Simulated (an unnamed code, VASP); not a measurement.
# ReW (Re-W stack, (100) layers) in two plane-wave programs, part 2 of 2

One calculation is typed for both programs; each brings its own data sets. How far apart do they land? The cell is taken from a series of runs on this material, whose earlier steps may have relaxed, scaled, displaced or heated it; both programs get it as it stands.

VASP 6.6.1 and the unnamed code.

So far: The structure; VASP: zone-centre phonons, LDA.

### Step 3. The unnamed code: zone-centre phonons, LDA

Level of this step: the unnamed code beside VASP: Kohn-Sham DFT, plane waves, LDA (unnamed code).

The unnamed code runs on its PAW soft_1 files.

The same cell, functional (in two slightly different forms), mesh and smearing now go to the unnamed code, which takes its cutoff from its data sets.

The input, input.yaml:

```yaml
crystal:
  lattice:
    - [3.0101462407, 0.0, 0.0]
    - [0.0, 3.0101462407, 0.0]
    - [0.0, 0.0, 27.7813519091]
  atoms:
    - { symbol: Re, position: [0.0, 0.0, 0.2113159232] }
    - { symbol: W, position: [0.5, 0.5, 0.2562883908] }
  periodic: [true, true, false]
kpoints:
  mp_grid: { grid: [16, 16, 1] }
hamiltonian:
  xc: lda
  pseudopotentials: { kind: paw, paw: { folder: soft_1 }, xc_functional: pbe }
scf:
  occupations: { method: fermi_dirac, width: 0.1 }
output:
  eigenvalues: true
phonons:
  method: dfpt
  qpoints:
    - [0, 0, 0]
    - [0.0, 0.0625, 0.0]
    - [0.0, 0.1875, 0.0]
    - [0.0, 0.3125, 0.0]
    - [0.0, 0.4375, 0.0]
```

The run is started by

```sh
dft run input.yaml --threads 4 --pin off --max-ram 12288MiB --backend cpu --events-out ev --progress --plain --runs-dir out
```

Numbers of over 12 decimals in the logs are rounded to 6 here.

The log of the run:

```text
Engine: dft, aarch64-unknown-linux-gnu
Pseudopotentials: kind: paw
Pseudopotential: Re, paw, valence charge 15, recommended cutoff 420 eV (normal), soft_1/Re.paw
Pseudopotential: W, paw, valence charge 14, recommended cutoff 420 eV (normal), soft_1/W.paw
Functional definition: SPW92
  exchange = slater_x
  correlation = pw_c
Crystal: 2 atoms, lattice volume = 251.726 Å³
Basis set: ecut = 420 eV, 4853 PW (Γ), exchange–correlation on 48×48×384 points (8 copies of the dense FFT grid, shifted against one another)
Bands: 19, of which v1, the nominal top of the filled ones, is band 15 counted from 1 (14 counted from 0)
Symmetry: 8 space group operations
k-points: 45 of 256
Non-local potential: Re, projectors of the file, l = 0: 3, l = 1: 2, l = 2: 2, l = 3: 1
Non-local potential: W, projectors of the file, l = 0: 3, l = 1: 2, l = 2: 2, l = 3: 1
PAW form: soft (Blöchl's): semilocal exchange-correlation on the pseudo side does not see the compensation charge
PAW frozen core: Re, regenerated for the run's functional, and the local potential with it (the file was generated under x = pbe(κ = 0.804, μ = 0.219515), c = pbe(β = 0.066725))
PAW frozen core: W, regenerated for the run's functional, and the local potential with it (the file was generated under x = pbe(κ = 0.804, μ = 0.219515), c = pbe(β = 0.066725))
PAW one-centre angular grid: Re, 590 points (default); XC on 64 Gauss nodes
PAW one-centre angular grid: W, 590 points (default); XC on 64 Gauss nodes
Initial density: superposition of atomic densities (neutral atoms: chi_scale 0, normalization atom)
Initial wavefunctions: pseudopotential atomic-orbital guess
Functional: x = slater, c = lda
SCF iter   1: F=—  HF=-20737.560368 eV  |F-HF|=—  |Δ(HF+E_count)|=         —  Δρ=3.16e-2  dr2=8.08e0  ethr=3.10e-3  ⟨swp⟩=13.8  Hψ=7748  notcnv=0
preconditioner: auto → LDOS  [metal: Δε(μ)=0.067 eV  Ē_g=5.767 eV  σ=0.100 eV  W_gap=0.16  n_scr=16 (ndim 8)  ℏωp=8.4 eV  f_vac=0.779  D(μ)=1.29/eV (n_scr^D=8)  β→1.0]
SCF iter   2: F=—  HF=-20739.049364 eV  |F-HF|=—  |Δ(HF+E_count)|=    1.49e0  Δρ=3.91e-2  dr2=2.94e1  ethr=3.10e-3  ⟨swp⟩=11.1  Hψ=10782  notcnv=0  recentre
automatic band count: the SCF goes on with 23 bands, as 19 were too few: they end inside the smearing window of the response
SCF iter   3: F=—  HF=-20735.408377 eV  |F-HF|=—  |Δ(HF+E_count)|=    3.64e0  Δρ=9.08e-3  dr2=7.64e-1  ethr=3.10e-3  ⟨swp⟩=6.4  Hψ=4011  notcnv=0  defer=28
SCF iter   4: F=—  HF=-20735.247641 eV  |F-HF|=—  |Δ(HF+E_count)|=   1.61e-1  Δρ=3.07e-3  dr2=3.79e-2  ethr=2.63e-3  ⟨swp⟩=4.0  Hψ=2314  notcnv=0  defer=48
SCF iter   5: F=—  HF=-20735.239932 eV  |F-HF|=—  |Δ(HF+E_count)|=   7.71e-3  Δρ=7.46e-4  dr2=2.63e-3  ethr=1.31e-4  ⟨swp⟩=3.8  Hψ=2341  notcnv=0  defer=48
SCF iter   6: F=—  HF=-20735.240210 eV  |F-HF|=—  |Δ(HF+E_count)|=   2.78e-4  Δρ=2.54e-4  dr2=3.14e-4  ethr=9.06e-6  ⟨swp⟩=3.4  Hψ=1924  notcnv=0  defer=48
SCF iter   7: F=—  HF=-20735.240172 eV  |F-HF|=—  |Δ(HF+E_count)|=   3.71e-5  Δρ=5.80e-5  dr2=3.48e-5  ethr=1.08e-6  ⟨swp⟩=3.5  Hψ=1983  notcnv=0  defer=49
SCF iter   8: F=—  HF=-20735.240166 eV  |F-HF|=—  |Δ(HF+E_count)|=   6.83e-6  Δρ=2.00e-5  dr2=3.21e-6  ethr=1.20e-7  ⟨swp⟩=3.4  Hψ=1816  notcnv=0  defer=49
SCF iter   9: F=—  HF=-20735.240297 eV  |F-HF|=—  |Δ(HF+E_count)|=   1.31e-4  Δρ=4.50e-6  dr2=2.70e-7  ethr=1.11e-8  ⟨swp⟩=3.6  Hψ=1955  notcnv=0  defer=49
SCF iter  10: F=—  HF=-20735.240297 eV  |F-HF|=—  |Δ(HF+E_count)|=   8.36e-8  Δρ=1.59e-6  dr2=2.11e-8  ethr=9.32e-10  ⟨swp⟩=3.8  Hψ=1983  notcnv=0  defer=49
SCF iter  11: F=—  HF=-20735.240297 eV  |F-HF|=—  |Δ(HF+E_count)|=   2.81e-8  Δρ=4.05e-7  dr2=1.13e-9  ethr=7.29e-11  ⟨swp⟩=3.6  Hψ=1922  notcnv=0  defer=49
SCF iter  12: F=—  HF=-20735.240297 eV  |F-HF|=—  |Δ(HF+E_count)|=   3.59e-9  Δρ=1.07e-7  dr2=3.89e-11  ethr=3.89e-12  ⟨swp⟩=4.0  Hψ=2077  notcnv=0  defer=49
SCF iter  13: F=-20735.240297 eV  HF=-20735.240297 eV  |F-HF|=4.00e-11  |Δ(HF+E_count)|=   1.44e-9  Δρ=4.33e-8  dr2=9.39e-12  ethr=1.00e-12  ⟨swp⟩=27.7  Hψ=10362  notcnv=0
SCF 1 converged in 13 iterations: F = -20735.240297 eV  dr2 = 9.39e-12
  greatest PAW one-centre occupation: 0.999 electrons in one spin orbital (limit 2), on the W atom at site 1 (counted from 0), in its partial waves of l = 0
NSCF: frozen V_eff on 45 k-points
NSCF: frozen V_eff on 81 k-points
DFPT response loops at q = (0, 0, 0) (fractional): preconditioner auto → none (partly filled bands, converged f_vac=0.784); β = 0.50; Broyden in place of MSR1
NSCF: frozen V_eff on 288 k-points
DFPT response loops at q = (0, 0.0625, 0) (fractional): mixed as the last ones told, above
NSCF: frozen V_eff on 288 k-points
DFPT response loops at q = (0, 0.1875, 0) (fractional): mixed as the last ones told, above
NSCF: frozen V_eff on 288 k-points
DFPT response loops at q = (0, 0.3125, 0) (fractional): mixed as the last ones told, above
NSCF: frozen V_eff on 288 k-points
DFPT response loops at q = (0, 0.4375, 0) (fractional): mixed as the last ones told, above
SCF converged after 13 iterations
Free energy (F): -20735.240297 eV
Harris-Foulkes:  -20735.240297 eV  (|F-HF|=4.00e-11)
Internal energy: -20735.181354 eV  (E = F + TS)
E sigma→0 (E₀):  -20735.210825 eV
Entropy (-TS):   -0.058944 eV (-29.472 meV/atom)
Fermi energy:    -4.649692 eV
--- Per-component energies (eV) ---
  E_band       = -952.441532
  E_kinetic    = 947.194432
  E_local      = -52384.354269  (includes V_loc(G=0)·N_el)
  E_nonlocal   = 71.120872
  E_hartree    = 25629.221286
  E_xc         = -617.007682
  E_vxc        = -518.123146  (∫ρ·V_xc dr)
  E_paw        = -16772.766917  (= ΣΔE_a)
  E_vpaw       = -326.722194  (= ΣTr[D̂ρ^β])
  E_aug_tail   = 0.000198  (compensation charges beyond the density's cutoff)
  E_ewald      = 22390.808308
  E_core_change = 0.602419  (= ΣΔE_core)
  E_smearing   = -0.058944  (= −TS)
  E_closure    = 0.000000  (closes the sum)
  Σ components = -20735.240297   (vs F -20735.240297, Δ=0.00e0)
--- Band table (eV; the first three rows and the last of 45) ---
  k-point 0: bands = [... 11 lower, -5.6256, -5.3699, -5.0708, -5.0708, -4.5883, -4.0531, -2.4442, -2.4442, ... 4 higher]
  k-point 1: bands = [... 11 lower, -5.7651, -5.5161, -5.1232, -4.8823, -4.6552, -4.1098, -2.2680, -2.2501, ... 4 higher]
  k-point 2: bands = [... 11 lower, -6.0904, -5.6576, -5.2854, -5.2091, -4.3224, -3.9908, -1.8923, -1.8319, ... 4 higher]
  k-point 44: bands = [... 11 lower, -7.2790, -4.6993, -4.6993, -2.9996, -2.3245, -1.7283, -0.6686, -0.6686, ... 4 higher]
  ° read free of the cell's end (the report's vacuum.weakly_bound_levels)
--- Phonons (Γ-DFPT): 4 representative perturbations + reference (Σ response iterations 21) ---
  ASR residual: 6.112e-4 → 0.000e0 eV/Å²; symmetrization residual: 1.074e-5 eV/Å²
  ASR residual per site (eV/Å²): 6.11e-4 3.82e-4
  Γ frequencies (cm⁻¹): 0.00 0.00 0.00 103.33 103.33 237.58
  non-analytic LO–TO correction: not included (Born effective charges unavailable; polar crystals: no LO–TO splitting at Γ)
--- Phonons (arbitrary-q DFPT): 5 explicit q-points ---
  q = [0, 0, 0] (of the zone-centre solve; hermiticity 1.12e-6, symmetrization 1.01e-12): -0.00 0.00 0.00 103.33 103.33 237.58
  q = [0, 0.0625, 0] (6 solved perturbations on 144 of 256 k-point pairs; hermiticity 9.50e-7, symmetrization 8.42e-10): -0.46 18.59 29.33 104.55 114.10 241.15
  q = [0, 0.1875, 0] (6 solved perturbations on 144 of 256 k-point pairs; hermiticity 1.17e-6, symmetrization 1.26e-9): 14.16 53.44 79.66 118.80 137.27 241.60
  q = [0, 0.3125, 0] (6 solved perturbations on 144 of 256 k-point pairs; hermiticity 3.10e-6, symmetrization 1.96e-9): 38.94 79.58 103.03 133.96 165.43 233.97
  q = [0, 0.4375, 0] (6 solved perturbations on 144 of 256 k-point pairs; hermiticity 1.32e-6, symmetrization 1.46e-9): 71.72 97.39 100.84 127.42 206.23 224.04
  sum rule: each row above includes the acoustic sum rule's correction from the zone centre's row sums; it moved no ω² by more than (0.94 cm⁻¹)²
```

Wall time 7 min (4 threads of Arm Neoverse V2, shared host); peak memory 1.8 GiB.

### Step 4. Comparison

Known differences besides the potentials themselves: the two LDA forms differ slightly; the unnamed code cuts the interaction across the vacuum, VASP repeats the sheet with a dipole correction (LDIPOL); the data sets hold 29 valence electrons in the unnamed code (on its PAW soft_1 files) and 13 in VASP; the cutoff is 420 eV in the unnamed code and 600 eV in VASP; VASP's log shows a relativistic correction to its local exchange, the unnamed code's none. Total energies have different zeros and are not compared.

Compared:

```
                  quantity  unnamed  VASP  difference
optical mode 1 to 2 (cm⁻¹)   103.3   73.9    +39.91 %
     optical mode 3 (cm⁻¹)   237.6  235.0     +1.09 %
```

Modes are paired by rising frequency, not by their patterns, so a pair may set unlike modes beside each other; they are those without the splitting of longitudinal modes. Where the cell holds vacuum, a pressure given here is an average over it and none of the material.

### Step 5. Results

* r.m.s. difference of the optical zone-centre modes, each program's sorted by frequency (zone-centre phonons, LDA): 24 cm⁻¹
* difference in optical mode 1 to 2 (zone-centre phonons, LDA): +39.9 %

What this shows: The r.m.s. difference of the optical zone-centre modes, each program's sorted by frequency is 24 cm⁻¹ (zone-centre phonons, LDA). The data sets hold unlike numbers of valence electrons (29 in the unnamed code and 13 in VASP), so part of the differences may come from the potentials. Among the rows given in per cent, the largest difference of the zone-centre phonons, LDA pair is in optical mode 1 to 2, +39.9 %. What causes the difference of the zone-centre phonons, LDA pair stays open here. How closely two codes agree says nothing of how well the functional describes the real material.

### Rerun: the dipole correction in a response run

The run discussed here is shown in an earlier part, not in this one.

The input of VASP's phonon run of ReW at LDA combines linear response (IBRION = 8) with the dipole correction (LDIPOL). VASP doesn't warn of that, but in this version the combination can spoil the modes that move atoms along the normal.

The rerun leaves the dipole correction out. Changes to INCAR:

```diff
-LDIPOL = .TRUE.
-IDIPOL = 3
-DIPOL = 0.5 0.5 0.234
-LVHAR = .TRUE.
-KPAR = 2
+KPAR = 4
```

KPAR shares the k points among the ranks. Before and after:

| run | LDIPOL |
| --- | --- |
| first run | on |
| rerun | off |
| finite displacements | on |

The modes in cm⁻¹, with imaginary ones negative and each column sorted, so that a row need not be the same vibration throughout:

| no. | first run | rerun | finite displacements | unnamed code, unchanged |
| --- | --- | --- | --- | --- |
| 1 | -9.9 | 0.0 | 0.0 | 0.0 |
| 2 | 0.0 | 0.0 | 0.0 | 0.0 |
| 3 | 0.0 | 0.0 | 0.0 | 0.0 |
| 4 | 73.9 | 73.8 | 73.5 | 103.3 |
| 5 | 73.9 | 73.8 | 73.5 | 103.3 |
| 6 | 235.0 | 234.1 | 234.3 | 237.6 |

Finite displacements (IBRION = 6) are an independent check, and do work with the dipole correction. Row by row, the rerun and that check differ by at most 0.4 cm⁻¹. The first run was on 2 MPI ranks of Intel Xeon Platinum 8559C (Emerald Rapids), shared host. The new runs used another build of VASP 6.6.1, on 4 MPI ranks of AMD EPYC (Zen 3) in a virtual machine, shared host.

Row by row, the first run and the rerun differ most at no. 1 (-9.9 against 0.0 cm⁻¹). Row by row, the rerun and the unnamed code differ most at no. 4 (73.8 against 103.3 cm⁻¹) and no. 5 (73.8 against 103.3 cm⁻¹). The new values replace the first ones. The other numbers above are still those of the first settings.

[Lines on the potential files, build, host, timing and source positions are cut from VASP's logs without a mark.]

[Logs are printed without paths, hosts, clocks, repeated set-up lines and the standing remarks that a program may print on its own settings, such as how far it seeks lower states.]

[Hosts, paths, dates, database ids (printed as entryN), source tags and the programs' standing remarks are cut or masked in the printed files.]

[VASP runs that did not converge can be left out without a line of their own.]
